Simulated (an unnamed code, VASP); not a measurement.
## Two plane-wave programs on Sb

File INCAR:

```
SYSTEM = Sb
PREC = Accurate
ENCUT = 400
EDIFF = 1E-6
ISMEAR = -1
SIGMA = 0.02
LREAL = .FALSE.
LASPH = .TRUE.
NELM = 120
ALGO = Normal
ISIF = 2
LWAVE = .FALSE.
LCHARG = .TRUE.
LDIPOL = .TRUE.
IDIPOL = 3
DIPOL = 0.5 0.5 0.500
LELF = .TRUE.
LVHAR = .TRUE.
LVACPOTAV = .TRUE.
NBANDS = 42
GGA_COMPAT = .FALSE.
NELMDL = -8
```

Contents of KPOINTS:

```
regular mesh
0
G
  15 15 1
  0 0 0
```

File POSCAR:

```
Sb
1.0
    2.3712425216     -2.3712425216      0.0000000000
    2.3712425216      2.3712425216      0.0000000000
    0.0000000000      0.0000000000     41.0836677376
Sb
12
Direct
    0.0000000000      0.0000000000      0.1825542950
    0.5000000000      0.5000000000      0.2402716959
    0.0000000000      0.0000000000      0.2979890968
    0.5000000000      0.5000000000      0.3557064977
    0.0000000000      0.0000000000      0.4134238986
    0.5000000000      0.5000000000      0.4711412995
    0.0000000000      0.0000000000      0.5288587005
    0.5000000000      0.5000000000      0.5865761014
    0.0000000000      0.0000000000      0.6442935023
    0.5000000000      0.5000000000      0.7020109032
    0.0000000000      0.0000000000      0.7597283041
    0.5000000000      0.5000000000      0.8174457050
```

Input for the unnamed code:

```yaml
crystal:
  lattice:
    - [2.3712425216, -2.3712425216, 0.0]
    - [2.3712425216, 2.3712425216, 0.0]
    - [0.0, 0.0, 41.0836677376]
  atoms:
    - { symbol: Sb, position: [0.0, 0.0, 0.182554295] }
    - { symbol: Sb, position: [0.5, 0.5, 0.2402716959] }
    - { symbol: Sb, position: [0.0, 0.0, 0.2979890968] }
    - { symbol: Sb, position: [0.5, 0.5, 0.3557064977] }
    - { symbol: Sb, position: [0.0, 0.0, 0.4134238986] }
    - { symbol: Sb, position: [0.5, 0.5, 0.4711412995] }
    - { symbol: Sb, position: [0.0, 0.0, 0.5288587005] }
    - { symbol: Sb, position: [0.5, 0.5, 0.5865761014] }
    - { symbol: Sb, position: [0.0, 0.0, 0.6442935023] }
    - { symbol: Sb, position: [0.5, 0.5, 0.7020109032] }
    - { symbol: Sb, position: [0.0, 0.0, 0.7597283041] }
    - { symbol: Sb, position: [0.5, 0.5, 0.817445705] }
hamiltonian:
  xc: lda
  pseudopotentials: { kind: paw }
kpoints:
  mp_grid: { grid: [15, 15, 1] }
scf:
  occupations: { method: fermi_dirac, width: 0.02 }
  convergence: { dr2_threshold: 1.0e-07 }
basis:
  ecutwfc: 425
output:
  forces: true
efield:
  axis: 3
  dipole_correction: true
  ramp_width: 0.04
```

Alike in both runs: task single point; functional LDA; k mesh 15 × 15 × 1; occupations fermi-dirac, width 0.02 eV; no spin polarisation.

|  | VASP | unnamed code |
| --- | --- | --- |
| version | VASP 6.6.1 | unnamed code |
| potentials or method | VASP PAW LDA potentials, release 64 (Sb) | scalar-relativistic, plane waves, PAW |
| plane-wave cutoff (eV) | 400 | 425 |
| valence electrons in the cell | 60 | 180 |

|  | VASP | unnamed code | unnamed code less VASP |
| --- | --- | --- | --- |
| rms of the force components (eV/Å) | 0.119 | 0.121 | +0.0016 |
| work function, face that differs most (eV) | 4.57 | 4.56 | -0.005 |

LDA's correlation is that of Perdew and Zunger in VASP and of Perdew and Wang (1992) in the unnamed code. Atom by atom the forces differ by 0.003 eV/Å (rms over components). VASP's potentials hold 60 valence electrons a cell and the unnamed code's 180, so a difference there can come from the potentials and not from the codes.

Spin-orbit coupling is off throughout. Noted on VASP's run: too few bands were computed for a metal, which may touch its energy and stress.

How long it took:

|  | unnamed code | VASP |
| --- | --- | --- |
| wall time | 61 s | not given |
| run on | 4 threads | 1 core |
| processor | Arm Neoverse V2 | Intel Xeon 8259CL |
| launch command | `dft run input.yaml --threads 4 --pin off --max-ram 14336MiB --backend cpu --events-out ev --progress --plain --runs-dir out` | `mpirun -np 1 vasp_std > vasp.out` |

Each run was timed once on a shared host, so it is rough. A time includes anything else that the run computed. The unnamed code was a development build.

Refining the calculation:

There is a warning in the output of the VASP run above:

```
Your highest band is occupied at some k-points! Unless you are
performing a calculation for an insulator or semiconductor, without
unoccupied bands, you have included TOO FEW BANDS!! Please increase
the parameter NBANDS in file INCAR to ensure that the highest band
is unoccupied at all k-points. It is always recommended to include
a few unoccupied bands to accelerate the convergence of
molecular-dynamics runs (even for insulators or semiconductors),
since the presence of unoccupied bands improves wavefunction
prediction and helps to suppress 'band-crossings'.
```

With 42 bands the highest one wasn't always empty. A run without an empty band can't tell whether further states should be occupied, and if they should, its results are off.

So the calculation was run again with this line in the INCAR, and nothing else changed:

```
NBANDS = 59
```

The warning no longer appears.

|  | first run | second run |
| --- | --- | --- |
| largest force on an atom (eV/Å) | 0.407 | 0.410 |

Here the values hardly move, which could only be known by checking.

Both runs used VASP 6.6.1, the later one in a build with local bug fixes.
